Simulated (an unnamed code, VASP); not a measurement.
# Cross-check of Cu3Ni2 (Ni-Cu-Cu-Cu-Ni stack, (111) layers) between VASP and the unnamed code, part 2 of 3

Wanted: the spread between two codes on one cell, functional and k mesh. The cell is taken from a series of runs on this material, whose earlier steps may have relaxed, scaled, displaced or heated it; both programs get it as it stands.

VASP 6.6.1 and the unnamed code.

So far: The starting structure; the unnamed code: zone-centre phonons, PBE.

**3. VASP: zone-centre phonons, PBE**

Level of this step: PBE, no spin polarisation; plane waves and PAW (Ni, Cu) (VASP).

The same cell, functional, mesh and smearing now go to VASP, with its own data sets.

Lines of VASP's logs that name or quote its potential files are left out.

INCAR

```
SYSTEM = Cu3Ni2
PREC = Accurate
ENCUT = 600
EDIFF = 1E-08
NELM = 120
ISMEAR = 1
SIGMA = 0.2
LREAL = .FALSE.
ALGO = Normal
GGA = PE
NBANDS = 32
LASPH = .TRUE.
LORBIT = 11
LWAVE = .FALSE.
LCHARG = .FALSE.
ISIF = 2
LDIPOL = .TRUE.
IDIPOL = 3
DIPOL = 0.5 0.5 0.239
LVHAR = .TRUE.
IBRION = 8
GGA_COMPAT = .FALSE.
NELMDL = -8
KPAR = 2
```

POSCAR

```
Cu3Ni2
1.0
    2.4873045974      0.0000000000      0.0000000000
   -1.2436522987      2.1540689683      0.0000000000
    0.0000000000      0.0000000000     40.4738775071
Ni Cu
2 3
Direct
    0.0000000000      0.0000000000      0.1351835129
    0.3333333333      0.6666666667      0.3425799531
    0.3333333333      0.6666666667      0.1859842716
    0.6666666667      0.3333333333      0.2388817330
    0.0000000000      0.0000000000      0.2917791944
```

KPOINTS

```
Automatic mesh
0
Gamma
8 8 1
0 0 0
```

PAW data sets: Ni and Cu (PBE family, release 64).

Started as:

```console
$ mpirun -np 2 vasp_std
```

What it wrote:

```text
[banner, memory and clock lines left out]
running    2 mpi-ranks, on    1 nodes
 distrk:  each k-point on    1 cores,    2 groups
 distr:  one band on    1 cores,    1 groups

 POSCAR found type information on POSCAR NiCu
 POSCAR found :  2 types and       5 ions
 LDA part: xc-table for (Slater+PW92), standard interpolation
 POSCAR, INCAR and KPOINTS ok, starting setup
 FFT: planning ... GRIDC
 FFT: planning ... GRID_SOFT
 FFT: planning ... GRID
 WAVECAR not read
 entering main loop
       N       E                     dE             d eps       ncg     rms          rms(c)
DAV:   1     0.427952254155E+03    0.42795E+03   -0.24083E+04   640   0.192E+03
DAV:   2     0.856155575399E+01   -0.41939E+03   -0.40766E+03   656   0.392E+02
DAV:   3    -0.237843621434E+02   -0.32346E+02   -0.30581E+02   744   0.157E+02
DAV:   4    -0.252169500602E+02   -0.14326E+01   -0.13533E+01   736   0.375E+01
DAV:   5    -0.252706892246E+02   -0.53739E-01   -0.51970E-01   864   0.600E+00
DAV:   6    -0.252734559778E+02   -0.27668E-02   -0.27654E-02  1040   0.113E+00
DAV:   7    -0.252735054911E+02   -0.49513E-04   -0.49513E-04   920   0.142E-01
DAV:   8    -0.252735072546E+02   -0.17635E-05   -0.17634E-05  1048   0.276E-02    0.180E+01
DAV:   9    -0.225675602440E+02    0.27059E+01   -0.51999E+01   848   0.179E+02    0.920E+00
DAV:  10    -0.216508673248E+02    0.91669E+00   -0.13720E+01   872   0.105E+02    0.111E+01
DAV:  11    -0.207277697029E+02    0.92310E+00   -0.43388E+00  1016   0.699E+01    0.193E+00
DAV:  12    -0.207571720926E+02   -0.29402E-01   -0.10306E+00   912   0.184E+01    0.163E+00
DAV:  13    -0.207233739262E+02    0.33798E-01   -0.17085E-01   776   0.168E+01    0.112E+00
DAV:  14    -0.207126433047E+02    0.10731E-01   -0.80800E-02   968   0.949E+00    0.270E-01
[...]
DAV:  28    -0.207109619658E+02   -0.13123E-05   -0.61744E-08   512   0.224E-03    0.255E-04
DAV:  29    -0.207109621519E+02   -0.18615E-06   -0.74673E-09   464   0.121E-03    0.141E-04
DAV:  30    -0.207109624209E+02   -0.26893E-06   -0.68737E-09   424   0.104E-03    0.901E-05
DAV:  31    -0.207109624495E+02   -0.28595E-07   -0.97319E-10   472   0.774E-04    0.370E-05
DAV:  32    -0.207109625161E+02   -0.66634E-07   -0.75988E-10   384   0.516E-04    0.613E-05
DAV:  33    -0.207109625365E+02   -0.20386E-07   -0.39101E-10   416   0.771E-04    0.209E-05
DAV:  34    -0.207109625480E+02   -0.11479E-07   -0.73450E-11   416   0.267E-04    0.130E-05
DAV:  35    -0.207109625555E+02   -0.75142E-08   -0.31000E-11   400   0.136E-04
   1 F= -.20710963E+02 E0= -.20712471E+02  d E =0.452660E-02
 Linear response reoptimize wavefunctions to high precision
DAV:   1    -0.207109625613E+02   -0.58662E-08    0.38462E-11   400   0.109E-04
DAV:   2    -0.207109625612E+02    0.10186E-09    0.67380E-11   424   0.515E-05
DAV:   3    -0.207109625611E+02    0.10186E-09    0.88225E-11   360   0.389E-05
 Linear response DOF=           6
 Linear response progress:
  Degree of freedom:   1/  6
       N       E                     dE             d eps       ncg     rms          rms(c)
RMM:   1    -0.173694743017E+00   -0.17369E+00   -0.88417E-02  3479   0.200E+00
RMM:   2    -0.173516619298E+00    0.17812E-03   -0.39314E-03  2886   0.677E-01    0.990E-02
RMM:   3    -0.173147139168E+00    0.36948E-03   -0.84306E-04  3171   0.222E-01    0.627E-02
RMM:   4    -0.172932451200E+00    0.21469E-03   -0.23183E-04  3164   0.929E-02    0.243E-01
RMM:   5    -0.172797202191E+00    0.13525E-03   -0.34959E-05  2603   0.538E-02    0.740E-02
RMM:   6    -0.172794297162E+00    0.29050E-05   -0.49917E-06  2658   0.236E-02    0.120E-02
RMM:   7    -0.172794744616E+00   -0.44745E-06   -0.21009E-06  2596   0.156E-02    0.523E-03
RMM:   8    -0.172800298583E+00   -0.55540E-05   -0.75341E-07  2856   0.881E-03    0.207E-02
[...]
RMM:   3    -0.231060869662E+00    0.43069E-05   -0.99439E-04  3199   0.262E-01    0.730E-02
RMM:   4    -0.231228377205E+00   -0.16751E-03   -0.64637E-04  3037   0.164E-01    0.487E-01
RMM:   5    -0.230757936577E+00    0.47044E-03   -0.70674E-05  2731   0.846E-02    0.369E-02
RMM:   6    -0.230738064869E+00    0.19872E-04   -0.14174E-05  2733   0.315E-02    0.147E-02
RMM:   7    -0.230730669490E+00    0.73954E-05   -0.37594E-06  2649   0.180E-02    0.134E-02
RMM:   8    -0.230707359817E+00    0.23310E-04   -0.19953E-06  2741   0.154E-02    0.336E-02
RMM:   9    -0.230694801525E+00    0.12558E-04   -0.86514E-07  2576   0.983E-03    0.630E-03
RMM:  10    -0.230692342199E+00    0.24593E-05   -0.26742E-07  2741   0.521E-03    0.610E-03
RMM:  11    -0.230691366867E+00    0.97533E-06   -0.84353E-08  2956   0.221E-03    0.764E-04
RMM:  12    -0.230690713528E+00    0.65334E-06   -0.75012E-09  3218   0.796E-04    0.982E-04
RMM:  13    -0.230690180160E+00    0.53337E-06   -0.61104E-09  2840   0.462E-04    0.650E-04
RMM:  14    -0.230689590879E+00    0.58928E-06   -0.38191E-10  2684   0.315E-04    0.332E-05
RMM:  15    -0.230689574935E+00    0.15945E-07   -0.10965E-09  3476   0.169E-04    0.680E-05
RMM:  16    -0.230689605239E+00   -0.30305E-07   -0.14506E-10  3813   0.649E-05    0.140E-05
RMM:  17    -0.230689638720E+00   -0.33481E-07   -0.24196E-10  4091   0.314E-05    0.169E-05
RMM:  18    -0.230689660280E+00   -0.21559E-07   -0.23522E-10  3502   0.270E-05    0.425E-06
[...]
force on displaced ion       3 direction 1 :  -1.496   0.000  -0.000
 Linear response progress:
  Degree of freedom:   4/  6
       N       E                     dE             d eps       ncg     rms          rms(c)
RMM:   1    -0.264217064413E+01   -0.26422E+01    0.53590E+00  1160   0.459E+01
RMM:   2    -0.137835740549E+01    0.12638E+01   -0.10004E+01   685   0.350E+01    0.205E+01
RMM:   3    -0.127428790620E+04   -0.12729E+04   -0.12235E+02  1207   0.108E+02    0.491E+02
RMM:   4    -0.194146327675E+02    0.12549E+04   -0.14791E+02  1054   0.968E+01    0.171E+01
RMM:   5    -0.828446673897E+00    0.18586E+02   -0.67428E+00   712   0.338E+01    0.142E+01
RMM:   6    -0.326866641302E+00    0.50158E+00   -0.15200E+00   690   0.200E+01    0.529E+00
RMM:   7    -0.793170666462E+00   -0.46630E+00   -0.41658E-02   787   0.811E+00    0.182E+01
RMM:   8    -0.435080529581E+00    0.35809E+00   -0.22880E-01   709   0.363E+00    0.101E+01
RMM:   9    -0.310050257831E+00    0.12503E+00    0.12774E-03   736   0.202E+00    0.528E+00
RMM:  10    -0.267031301878E+00    0.43019E-01   -0.14507E-02   839   0.103E+00    0.632E-01
RMM:  11    -0.266249563841E+00    0.78174E-03   -0.16811E-03   862   0.349E-01    0.376E-01
RMM:  12    -0.265548890606E+00    0.70067E-03   -0.65596E-04   794   0.289E-01    0.260E-01
RMM:  13    -0.265307158674E+00    0.24173E-03   -0.36456E-04   764   0.230E-01    0.232E-01
RMM:  14    -0.265193112165E+00    0.11405E-03   -0.29324E-04   875   0.152E-01    0.286E-01
[...]
RMM:  24    -0.264877565697E+00   -0.11367E-05   -0.56326E-08   975   0.497E-04    0.675E-04
RMM:  25    -0.264877723896E+00   -0.15820E-06    0.43945E-09   906   0.291E-04    0.250E-04
RMM:  26    -0.264877917152E+00   -0.19326E-06   -0.56520E-09  1119   0.157E-04    0.108E-04
RMM:  27    -0.264877859395E+00    0.57757E-07    0.13906E-09   930   0.106E-04    0.227E-05
RMM:  28    -0.264877759184E+00    0.10021E-06   -0.17768E-09  1138   0.701E-05    0.941E-05
RMM:  29    -0.264877722267E+00    0.36917E-07   -0.24489E-09  1013   0.602E-05    0.183E-04
RMM:  30    -0.264877676789E+00    0.45477E-07   -0.13537E-09  1151   0.504E-05    0.738E-05
RMM:  31    -0.264877671428E+00    0.53610E-08   -0.57175E-10  1168   0.326E-05    0.453E-05
 first order change of Fermi-energy   0.23529E+00
 force on displaced ion       3 direction 3 :   0.000   0.000  -7.624
 Linear response progress:
  Degree of freedom:   5/  6
       N       E                     dE             d eps       ncg     rms          rms(c)
RMM:   1    -0.226048651428E+00   -0.22605E+00   -0.83055E-02  1863   0.347E+00
RMM:   2    -0.230910154430E+00   -0.48615E-02   -0.22404E-02  1622   0.133E+00    0.106E-01
RMM:   3    -0.230804881185E+00    0.10527E-03   -0.11555E-03  1933   0.244E-01    0.701E-02
RMM:   4    -0.230463966023E+00    0.34092E-03   -0.54421E-04  1901   0.132E-01    0.211E-02
RMM:   5    -0.230456319574E+00    0.76464E-05   -0.39294E-05  1855   0.324E-02    0.852E-03
RMM:   6    -0.230434510352E+00    0.21809E-04   -0.40277E-06  1567   0.169E-02    0.141E-02
RMM:   7    -0.230412722269E+00    0.21788E-04   -0.14974E-06  1586   0.146E-02    0.353E-03
RMM:   8    -0.230402239819E+00    0.10482E-04   -0.50928E-07  1549   0.937E-03    0.149E-03
RMM:   9    -0.230395448820E+00    0.67910E-05   -0.46001E-07  1855   0.507E-03    0.540E-04
RMM:  10    -0.230396542636E+00   -0.10938E-05   -0.59764E-08  1955   0.118E-03    0.407E-04
RMM:  11    -0.230397951324E+00   -0.14087E-05   -0.11568E-08  1901   0.387E-04    0.215E-04
RMM:  12    -0.230400426602E+00   -0.24753E-05   -0.49227E-09  1919   0.371E-04    0.757E-05
RMM:  13    -0.230400211453E+00    0.21515E-06    0.25825E-10  1729   0.115E-04    0.183E-05
RMM:  14    -0.230400113941E+00    0.97512E-07    0.40321E-10  2088   0.419E-05    0.531E-06
RMM:  15    -0.230400068092E+00    0.45849E-07   -0.12482E-10  2353   0.138E-05    0.152E-06
RMM:  16    -0.230400048305E+00    0.19787E-07    0.15333E-10  2454   0.745E-06    0.967E-07
RMM:  17    -0.230400053572E+00   -0.52669E-08    0.30784E-10  2114   0.546E-06    0.132E-07
 first order change of Fermi-energy  -0.12904E-03
 force on displaced ion       4 direction 1 :  -1.303   0.000   0.000
 Linear response progress:
  Degree of freedom:   6/  6
       N       E                     dE             d eps       ncg     rms          rms(c)
RMM:   1    -0.128399834246E+01   -0.12840E+01    0.19156E+01  1174   0.451E+01
RMM:   2    -0.136754196554E+01   -0.83544E-01   -0.97613E+00   688   0.344E+01    0.207E+01
RMM:   3    -0.129315113592E+04   -0.12918E+04   -0.89282E+01  1215   0.109E+02    0.495E+02
RMM:   4    -0.195693851135E+02    0.12736E+04   -0.14970E+02  1067   0.978E+01    0.164E+01
RMM:   5    -0.811969377348E+00    0.18757E+02   -0.62775E+00   721   0.335E+01    0.144E+01
RMM:   6    -0.225083899361E+00    0.58689E+00   -0.51435E-01   701   0.201E+01    0.523E+00
RMM:   7    -0.917603364438E+00   -0.69252E+00   -0.93435E-02   806   0.779E+00    0.198E+01
RMM:   8    -0.270638245400E+00    0.64697E+00   -0.68742E-02   729   0.295E+00    0.756E-01
RMM:   9    -0.276295548682E+00   -0.56573E-02   -0.29039E-02   766   0.147E+00    0.202E+00
RMM:  10    -0.268539957846E+00    0.77556E-02   -0.34260E-03   734   0.763E-01    0.886E-01
RMM:  11    -0.266656089644E+00    0.18839E-02   -0.15445E-03   833   0.400E-01    0.389E-01
RMM:  12    -0.266234110794E+00    0.42198E-03   -0.30806E-04   866   0.259E-01    0.358E-01
RMM:  13    -0.265972999219E+00    0.26111E-03   -0.14630E-04   791   0.185E-01    0.261E-01
RMM:  14    -0.265746202218E+00    0.22680E-03   -0.13061E-04   833   0.141E-01    0.191E-01
[...]
RMM:  25    -0.265461324361E+00    0.18941E-06   -0.82801E-09   971   0.207E-04    0.173E-04
RMM:  26    -0.265461310599E+00    0.13762E-07   -0.11223E-08   963   0.112E-04    0.457E-05
RMM:  27    -0.265461284033E+00    0.26566E-07   -0.15935E-09  1045   0.642E-05    0.414E-05
RMM:  28    -0.265461319330E+00   -0.35297E-07    0.84074E-10   976   0.597E-05    0.219E-04
RMM:  29    -0.265461255436E+00    0.63894E-07    0.14563E-09   934   0.392E-05    0.101E-04
RMM:  30    -0.265461209778E+00    0.45658E-07   -0.14246E-09  1050   0.315E-05    0.447E-05
RMM:  31    -0.265461193249E+00    0.16530E-07   -0.46891E-10  1035   0.161E-05    0.512E-06
RMM:  32    -0.265461197632E+00   -0.43830E-08    0.38937E-10  1051   0.112E-05    0.626E-06
 first order change of Fermi-energy   0.32575E+00
 force on displaced ion       4 direction 3 :   0.000  -0.000  -6.522
 Linear response finished
```

**Going back: the dipole correction in a response run**

The input of VASP's phonon run in step 3 combines linear response (IBRION = 8) with the dipole correction (LDIPOL). VASP doesn't warn of that, but in this version the combination can spoil the modes that move atoms along the normal. The modes show it: a free slab can be moved in any direction at no cost, so three of them must be zero, yet only two lie within 10 cm⁻¹ of zero.

The rerun leaves the dipole correction out. Changes to INCAR:

```diff
-LDIPOL = .TRUE.
-IDIPOL = 3
-DIPOL = 0.5 0.5 0.239
-LVHAR = .TRUE.
```

The runs side by side:

| run | LDIPOL |
| --- | --- |
| first run | on |
| rerun | off |
| finite displacements | on |

The modes in cm⁻¹, with imaginary ones negative and each column sorted, so that a row need not be the same vibration throughout:

| no. | first run | rerun | finite displacements |
| --- | --- | --- | --- |
| 1 | -62.3 | -1.0 | -0.5 |
| 2 | -1.0 | -1.0 | -0.5 |
| 3 | -1.0 | -0.5 | -0.2 |
| 4 | 38.7 | 38.7 | 36.2 |
| 5 | 38.7 | 38.7 | 36.2 |
| 6 | 70.6 | 70.7 | 69.5 |
| 7 | 70.6 | 70.7 | 69.5 |
| 8 | 84.9 | 85.8 | 85.3 |
| 9 | 96.3 | 96.3 | 95.7 |
| 10 | 96.3 | 96.3 | 95.7 |
| 11 | 105.0 | 104.9 | 104.5 |
| 12 | 105.0 | 104.9 | 104.5 |
| 13 | 177.4 | 169.3 | 169.2 |
| 14 | 233.0 | 232.8 | 232.8 |
| 15 | 252.3 | 250.4 | 250.5 |

Finite displacements (IBRION = 6) are an independent check, and do work with the dipole correction. Row by row, the rerun and that check differ by at most 2.5 cm⁻¹. The first run was on 2 MPI ranks of Intel Xeon Platinum 8175M at 2.50GHz (Skylake/Cascade Lake), shared host. The new runs used another build of VASP 6.6.1, on 8 MPI ranks of AMD EPYC (Zen 4) in a virtual machine, shared host.

Row by row, the first run and the rerun differ most at no. 1 (-62.3 against -1.0 cm⁻¹) and no. 13 (177.4 against 169.3 cm⁻¹). The new values replace the first ones. The other numbers above are still those of the first settings.

[end of part 2 of 3]

[Lines on the potential files, build, host, timing and source positions are cut from VASP's logs without a mark.]

[Logs are printed without paths, hosts, clocks, repeated set-up lines and the standing remarks that a program may print on its own settings, such as how far it seeks lower states.]

[Hosts, paths, dates, database ids (printed as entryN), source tags and the programs' standing remarks are cut or masked in the printed files.]

[VASP runs that did not converge can be left out without a line of their own.]
